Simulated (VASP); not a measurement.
# NaHgF3 in VASP: a series of runs

Runs on NaHgF3. Level: PBE. Tasks: single point.

All numbers are computed with VASP 6.6.1; they aren't measurements. Logs are shortened: lines on timing, memory, paths and dates and some standing lists are left out, and cuts for length are marked.

### Step 1. The cell of the first run

The structure is tetragonal, space group P4/mmm (No. 123). The conventional cell has a = 4.409 Å, b = 4.409 Å, c = 4.568 Å, α = 90.00°, β = 90.00°, γ = 90.00°. Na (site symmetry 4/mmm) has 12 F at 3.12 to 3.17 Å and 8 Hg at 3.86 Å within 4.1 Å. Within 2.9 Å of Hg (site symmetry 4/mmm) lie 6 F at 2.20 to 2.28 Å. F (site symmetry 4/mmm) has 2 Hg at 2.28 Å and 4 Na at 3.12 Å and 8 F at 3.17 Å within 3.2 Å. Within 2.9 Å of F (site symmetry mmm) lie 2 Hg at 2.20 Å.

### Step 2. Single point, PBE (epitaxial xy strain -2.0%)

Input file INCAR:

```
SYSTEM = NaHgF3
PREC     = Accurate       ! precision mode
ENCUT    = 600            ! plane-wave cutoff, eV
EDIFF    = 1E-6           ! SCF threshold, eV
ISMEAR   = -1             ! smearing method
SIGMA    = 0.02           ! smearing width, eV
LREAL    = .FALSE.        ! projectors in reciprocal space
LASPH    = .TRUE.         ! aspherical terms in the spheres
NELM     = 120            ! most SCF steps
ALGO     = Normal         ! electronic algorithm
ISIF     = 2              ! what is computed and relaxed
LWAVE    = .FALSE.        ! write WAVECAR
LCHARG   = .FALSE.        ! write CHGCAR
GGA      = PE             ! functional
NBANDS   = 33             ! bands
GGA_COMPAT= .FALSE.
```

Input file KPOINTS:

```
Automatic mesh
0
G
  6 6 6
  0 0 0
```

Input file POSCAR:

```
NaHgF3
1.0
    4.4088439997      0.0000000000      0.0000000000
    0.0000000000      4.4088439997      0.0000000000
    0.0000000000      0.0000000000      4.5684911162
Na Hg F
1 1 3
Direct
    0.0000000000      0.0000000000      0.0000000000
    0.5000000000      0.5000000000      0.5000000000
    0.5000000000      0.5000000000      0.0000000000
    0.5000000000      0.0000000000      0.5000000000
    0.0000000000      0.5000000000      0.5000000000
```

Potentials or basis: VASP PAW PBE potentials, release 64 (Na_sv, Hg_sv_GW, F).

On the command line:

```sh
> cat potpaw_PBE.64/Na_sv/POTCAR potpaw_PBE.64/Hg_sv_GW/POTCAR potpaw_PBE.64/F/POTCAR > POTCAR
> mpirun -np 1 vasp_std > vasp.out
```

OUTCAR:

```text
SYSTEM = NaHgF3
   PREC = Accurate
   ENCUT = 600
   EDIFF = 1E-6
   ISMEAR = -1
   LREAL = .FALSE.
   LASPH = .TRUE.
   NELM = 120
   ISIF = 2
   GGA = PE

 ion  position               nearest neighbor table
   1  0.000  0.000  0.000-
   2  0.500  0.500  0.500-   4 2.20   5 2.20   4 2.20   5 2.20   3 2.28   3 2.28
   3  0.500  0.500  0.000-   2 2.28   2 2.28
   4  0.500  0.000  0.500-   2 2.20   2 2.20
   5  0.000  0.500  0.500-   2 2.20   2 2.20

  LATTYP: Found a simple tetragonal cell.
 ALAT       =     4.4088439997
 C/A-ratio  =     1.0362106522

  Lattice vectors:

 A1 = (   4.4088439997,   0.0000000000,   0.0000000000)
 A2 = (   0.0000000000,   4.4088439997,   0.0000000000)
 A3 = (   0.0000000000,   0.0000000000,   4.5684911162)

Analysis of symmetry for initial positions (statically):
=====================================================================
 Subroutine PRICEL returns:
 Original cell was already a primitive cell.

 Routine SETGRP: Setting up the symmetry group for a
 simple tetragonal supercell.

 Subroutine GETGRP returns: Found 16 space group operations
 (whereof 16 operations were pure point group operations)
 out of a pool of 16 trial point group operations.

The static configuration has the point symmetry D_4h.

Analysis of symmetry for dynamics (positions and initial velocities):
=====================================================================
 Subroutine PRICEL returns:
 Original cell was already a primitive cell.

 Routine SETGRP: Setting up the symmetry group for a
 simple tetragonal supercell.

 Subroutine GETGRP returns: Found 16 space group operations
 (whereof 16 operations were pure point group operations)
 out of a pool of 16 trial point group operations.

The dynamic configuration has the point symmetry D_4h.

 Subroutine INISYM returns: Found 16 space group operations
 (whereof 16 operations are pure point group operations),
 and found     1 'primitive' translations

----------------------------------------------------------------------------------------

                                     Primitive cell

  volume of cell :      88.8019

  direct lattice vectors                    reciprocal lattice vectors
     4.408844000  0.000000000  0.000000000     0.226816825  0.000000000  0.000000000
     0.000000000  4.408844000  0.000000000     0.000000000  0.226816825  0.000000000
     0.000000000  0.000000000  4.568491116     0.000000000  0.000000000  0.218890652

  length of vectors
     4.408844000  4.408844000  4.568491116     0.226816825  0.226816825  0.218890652

  position of ions in fractional coordinates (direct lattice)
     0.000000000  0.000000000  0.000000000
     0.500000000  0.500000000  0.500000000
     0.500000000  0.500000000  0.000000000
     0.500000000  0.000000000  0.500000000
     0.000000000  0.500000000  0.500000000

  ion indices of the primitive-cell ions
   primitive index   ion index
                 1           1
                 2           2
                 3           3
                 4           4
                 5           5

----------------------------------------------------------------------------------------

 KPOINTS: Automatic mesh

Automatic generation of k-mesh.
 Grid dimensions read from file:
 generate k-points for:    6    6    6

 Generating k-lattice:

  Cartesian coordinates                     Fractional coordinates (reciprocal lattice)
     0.037802804  0.000000000  0.000000000     0.166666667  0.000000000  0.000000000
     0.000000000  0.037802804  0.000000000     0.000000000  0.166666667  0.000000000
     0.000000000  0.000000000  0.036481775     0.000000000  0.000000000  0.166666667

  Length of vectors
     0.037802804  0.037802804  0.036481775

  Shift w.r.t. Gamma in fractional coordinates (k-lattice)
     0.000000000  0.000000000  0.000000000

 Subroutine IBZKPT returns following result:
 ===========================================

 Found     40 irreducible k-points:

 Following reciprocal coordinates:
            Coordinates               Weight
  0.000000  0.000000  0.000000      1.000000
  0.166667  0.000000  0.000000      4.000000
  0.333333  0.000000  0.000000      4.000000
  0.500000  0.000000  0.000000      2.000000
  0.166667  0.166667  0.000000      4.000000
  0.333333  0.166667  0.000000      8.000000
[... 16 lines left out ...]
  0.333333  0.000000  0.333333      8.000000
  0.500000  0.000000  0.333333      4.000000
 [... further k-points ...]
   k-points           NKPTS =     40   k-points in BZ     NKDIM =     40   number of bands    NBANDS=     33
   number of dos      NEDOS =    301   number of ions     NIONS =      5
   total plane-waves  NPLWV =  46656
   dimension x,y,z NGX =    36 NGY =   36 NGZ =   36
   dimension x,y,z NGXF=    72 NGYF=   72 NGZF=   72
   ions per type =               1   1   3
   NGX,Y,Z   is equivalent  to a cutoff of  13.57, 13.57, 13.10 a.u.
   NGXF,Y,Z  is equivalent  to a cutoff of  27.15, 27.15, 26.20 a.u.
 SYSTEM =  NaHgF3
   PREC   = accura    normal or accurate (medium, high low for compatibility)
   ISTART =      0    job   : 0-new  1-cont  2-samecut
   ICHARG =      2    charge: 1-file 2-atom 10-const
   ISPIN  =      1    spin polarized calculation?
   LNONCOLLINEAR =      F non collinear calculations
   LSORBIT =      F    spin-orbit coupling
   LASPH  =      T    aspherical Exc in radial PAW
   ENCUT  =  600.0 eV  44.10 Ry    6.64 a.u.   8.81  8.81  9.12*2*pi/ulx,y,z
   NELM   =    120;   NELMIN=  2; NELMDL= -5     # of ELM steps
   EDIFF  = 0.1E-05   stopping-criterion for ELM
   LREAL  =      F    real-space projection
   EDIFFG = 0.1E-04   stopping-criterion for IOM
   NSW    =      0    number of steps for IOM
   IBRION =     -1    ionic relax: 0-MD 1-quasi-New 2-CG
   NFREE  =      0    steps in history (QN), initial steepest desc. (CG)
   ISIF   =      2    stress and relaxation
   ISYM   =      2    0-nonsym 1-usesym 2-fastsym
   POTIM  = 0.5000    time-step for ionic-motion
   TEBEG  =    0.0;   TEEND  =   0.0 temperature during run
   PSTRESS=    0.0 pullay stress
   NELECT =      50.0000    total number of electrons
   NUPDOWN=      -1.0000    fix difference up-down
   EMIN   =  10.00;   EMAX   =-10.00  energy-range for DOS
   EFERMI =   0.00;   METHOD = LEGACY
   ISMEAR =    -1;   SIGMA  =   0.02  broadening in eV -4-tet -1-fermi 0-gaus
   EFERMI_NEDOS =   21; number of points for ismear=-14 and -15
   IALGO  =     38    algorithm
   IMIX   =      4    mixing-type and parameters
     AMIX     =   0.40;   BMIX     =  1.00
     AMIX_MAG =   1.60;   BMIX_MAG =  1.00
  volume/ion in A,a.u.               =      17.76       119.85
  Fermi-wavevector in a.u.,A,eV,Ry     =   1.351836  2.554600 24.864119  1.827461
  Thomas-Fermi vector in A             =   2.479225
   LORBIT       =      0    0 simple, 1 ext, 2 COOP (PROOUT), +10 PAW based schemes
   GGA     = PE    functional components
   LHFCALC =     F    Hartree Fock is set to
   AEXX    =    0.0000 exact exchange contribution
   IVDW    =     0    specifies the selected vdW correction
   LEPSILON=     F    determine dielectric tensor
   LRPA    =     F    only Hartree local field effects (RPA)
 non-spin polarized calculation
  energy-cutoff  :      600.00
  volume of cell :       88.80
 maximum number of plane-waves:      2986
 NGX is ok and might be reduce to    36
   NGX = 17   NGY = 17   NGZ = 19

 number of electron      49.9999993 magnetization

 Free energy of the ion-electron system (eV)
  ---------------------------------------------------
  ext. energy  EPLUGINS =         0.00000000
  ---------------------------------------------------
  free energy    TOTEN  =       -15.61416939 eV

  energy without entropy =      -15.61403924  energy(sigma->0) =      -15.61410431

 E-fermi :   0.7004     XC(G=0):  -8.4266

 val. band max:        0.6144127519   @ k =   0.5000   0.5000   0.5000
 cond. band min:       0.7493186568   @ k =   0.0000   0.0000   0.0000
 fundamental gap:      0.1349059049
 Fermi energy:         0.7004373906

 k-point     1 :       0.0000    0.0000    0.0000
  band No.  band energies     occupation
      1    -112.1361      2.00000
      2     -60.5892      2.00000
      3     -60.5892      2.00000
      4     -60.5750      2.00000
      5     -51.2762      2.00000
      6     -23.1436      2.00000
[... 25 lines left out ...]
     32      10.2145      0.00000
     33      14.2190      0.00000

 k-point     2 :       0.1667    0.0000    0.0000
  band No.  band energies     occupation
      1    -112.1361      2.00000
      2     -60.5893      2.00000
      3     -60.5891      2.00000
      4     -60.5750      2.00000
      5     -51.2762      2.00000
      6     -23.1428      2.00000
[... 25 lines left out ...]
     32      11.8609      0.00000
     33      13.0041      0.00000

 k-point     3 :       0.3333    0.0000    0.0000
  band No.  band energies     occupation
      1    -112.1361      2.00000
      2     -60.5895      2.00000
      3     -60.5891      2.00000
      4     -60.5750      2.00000
      5     -51.2762      2.00000
      6     -23.1413      2.00000
[... 25 lines left out ...]
     32      11.6380      0.00000
     33      12.0906      0.00000

 k-point     4 :       0.5000    0.0000    0.0000
  band No.  band energies     occupation
      1    -112.1361      2.00000
      2     -60.5896      2.00000
      3     -60.5892      2.00000
      4     -60.5750      2.00000
      5     -51.2762      2.00000
      6     -23.1465      2.00000
[... 673 lines left out ...]
     32      11.8203      0.00000
     33      11.8894      0.00000

 k-point    23 :       0.3333    0.0000    0.3333
  band No.  band energies     occupation
      1    -112.1361      2.00000
      2     -60.5894      2.00000
      3     -60.5891      2.00000
      4     -60.5752      2.00000
      5     -51.2762      2.00000
      6     -23.1476      2.00000
[... 25 lines left out ...]
     32      11.6015      0.00000
     33      12.6554      0.00000

 k-point    24 :       0.5000    0.0000    0.3333
  band No.  band energies     occupation
      1    -112.1361      2.00000
      2     -60.5895      2.00000
      3     -60.5891      2.00000
      4     -60.5752      2.00000
      5     -51.2761      2.00000
      6     -23.1464      2.00000
[... 25 lines left out ...]
     32      11.4151      0.00000
     33      12.2546      0.00000

 [... further k-points ...]

------------------------ aborting loop because EDIFF is reached ----------------------------------------

  FORCE on cell =-STRESS in cart. coord.  units (eV):
  Direction    XX          YY          ZZ          XY          YZ          ZX
  --------------------------------------------------------------------------------------
  -------------------------------------------------------------------------------------
  Total        0.6989406      0.6989406     -0.7548008      0.0000000     -0.0000000     -0.0000000
  in kB       12.6103928     12.6103928    -13.6182307      0.0000000     -0.0000000     -0.0000000
  external PRESSURE =       3.8675183 kB  Pullay stress =       0.0000000 kB

 VOLUME and BASIS-vectors are now :
 -----------------------------------------------------------------------------
  energy-cutoff  :      600.00
  volume of cell :       88.80
      direct lattice vectors                 reciprocal lattice vectors
     4.408844000  0.000000000  0.000000000     0.226816825  0.000000000  0.000000000
     0.000000000  4.408844000  0.000000000     0.000000000  0.226816825  0.000000000
     0.000000000  0.000000000  4.568491116     0.000000000  0.000000000  0.218890652

 POSITION                                       TOTAL-FORCE (eV/Angst)
 -----------------------------------------------------------------------------------
      0.00000      0.00000      0.00000         0.000000      0.000000      0.000000
      2.20442      2.20442      2.28425         0.000000      0.000000      0.000000
      2.20442      2.20442      0.00000         0.000000      0.000000      0.000000
      2.20442      0.00000      2.28425         0.000000      0.000000      0.000000
      0.00000      2.20442      2.28425         0.000000      0.000000      0.000000
 -----------------------------------------------------------------------------------
    total drift:                                0.000000      0.000000      0.000000

  FREE ENERGIE OF THE ION-ELECTRON SYSTEM (eV)
  ---------------------------------------------------
  free  energy   TOTEN  =       -15.6141693928 eV

  energy  without entropy=      -15.6140392359  energy(sigma->0) =      -15.61410431
```

Run time: 46 s. Hardware: 1 thread of Intel Xeon 6975P-C (Granite Rapids), shared host; peak memory 0.31 GiB.

The run converged, but its numbers aren't listed here, since they failed a check.

Caveat: the cell differs from its parent crystal (epitaxial xy strain -2.0%); the cutoff lies under the usual one of these potentials, which adds a basis-set error; spin-orbit coupling is left out, which moves the levels of the heavy elements.

(Continued in part 2 of 2.)

A second look at the settings:

A setting needs another look in one of the VASP runs behind these results (NaHgF3, PBE, 6×6×6 mesh, Na_sv Hg_sv_GW). ENCUT = 600 eV lies below the default cutoff (ENMAX) of the Na_sv potential. An incomplete basis shows most in the stress, where it acts as a false pressure (Pulay stress), and so also in a relaxed cell. The usual choice for stresses is about 1.3 times the largest ENMAX.

So the calculation was run again with this line in the INCAR, all else as before:

```
ENCUT = 840
```

|  | first run | second run |
| --- | --- | --- |
| pressure (GPa) | 0.39 | 3.99 |

With the change the pressure rises by 3.60 GPa. As far as this setting goes, the second run's values are the better ones. The other settings and the input cell are as before, and weren't tested.

Both runs used VASP 6.6.1, the later one in a build with local bug fixes that don't change this comparison. The second took 130 s on one core of an Intel Xeon 6975P-C, on a shared host.
